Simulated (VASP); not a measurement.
YHfF3:

```
CELL_PARAMETERS angstrom
4.43473 0.00000 0.00000
0.00000 4.43473 0.00000
0.00000 0.00000 4.43473
ATOMIC_POSITIONS crystal
Y 0.50000 0.50000 0.50000
Hf 0.00000 0.00000 0.00000
F 0.50000 0.00000 0.00000
F 0.00000 0.50000 0.00000
F 0.00000 0.00000 0.50000
```

The cell was built by a generator and needn't be a form met in nature.

```yaml
Program: VASP 6.6.1
Task: relaxation of cell and atoms
Functional: PBE
Potentials_or_basis: VASP PAW PBE potentials, release 64 (Y_sv, Hf_pv, F)
Cutoff: 600 eV
k_mesh: 8 × 8 × 8
Occupations: gaussian, width 0.1 eV
Spin: no spin polarisation
```

At the start: pressure -1.8 GPa; volume 17.44 Å³/atom.

Question: How do energy, volume and symmetry change on relaxing?

Answer: Over 3 steps the energy falls by 2.5 meV/atom and the volume is 16.99 Å³/atom (-2.6 %); space group Pm-3m (No. 221, to 0.05 Å).

The path:
```csv
step,energy change (eV),largest force (eV/Å),pressure (GPa),volume (Å³)
1,0.0000,0.0000,-1.79,87.22
2,-0.0125,0.0000,0.15,84.79
3,-0.0126,0.0000,0.01,84.97
```

Final structure:
```xyz
5
Lattice="4.3963 0.0000 0.0000 0.0000 4.3963 0.0000 0.0000 0.0000 4.3963" Properties=species:S:1:pos:R:3 pbc="T T T"
Y     2.1982    2.1982    2.1982
Hf    0.0000    0.0000    0.0000
F     2.1982    0.0000    0.0000
F     0.0000    2.1982    0.0000
F     0.0000    0.0000    2.1982
```

Cost: the PBE cell relaxation behind this (5 atoms in its input) needed 5.7 min of wall time on one MPI rank of AMD EPYC 7R13 (Zen 3). The command was `mpirun -np 1 vasp_std > vasp.out`. The host was shared with other jobs.

Refining the calculation:

There is a warning in the output of the VASP run above:

```
Your highest band is occupied at some k-points! Unless you are
performing a calculation for an insulator or semiconductor, without
unoccupied bands, you have included TOO FEW BANDS!! Please increase
the parameter NBANDS in file INCAR to ensure that the highest band
is unoccupied at all k-points. It is always recommended to include
a few unoccupied bands to accelerate the convergence of
molecular-dynamics runs (even for insulators or semiconductors),
since the presence of unoccupied bands improves wavefunction
prediction and helps to suppress 'band-crossings'.
```

With 25 bands the highest one wasn't always empty. A run without an empty band can't tell whether further states should be occupied, and if they should, its results are off.

The run was repeated with this line in the INCAR, and nothing else changed:

```
NBANDS = 35
```

The warning no longer appears.

|  | first run | second run |
| --- | --- | --- |
| relaxed volume per atom (Å³) | 16.99 | 16.99 |
| relaxed length of the first cell vector (Å) | 4.396 | 4.396 |

Here the values hardly move, which could only be known by checking.

Both runs used VASP 6.6.1, the later one in a build with local bug fixes. The second took 251 s on one core of an Intel Xeon Platinum 8375C, on a shared host.
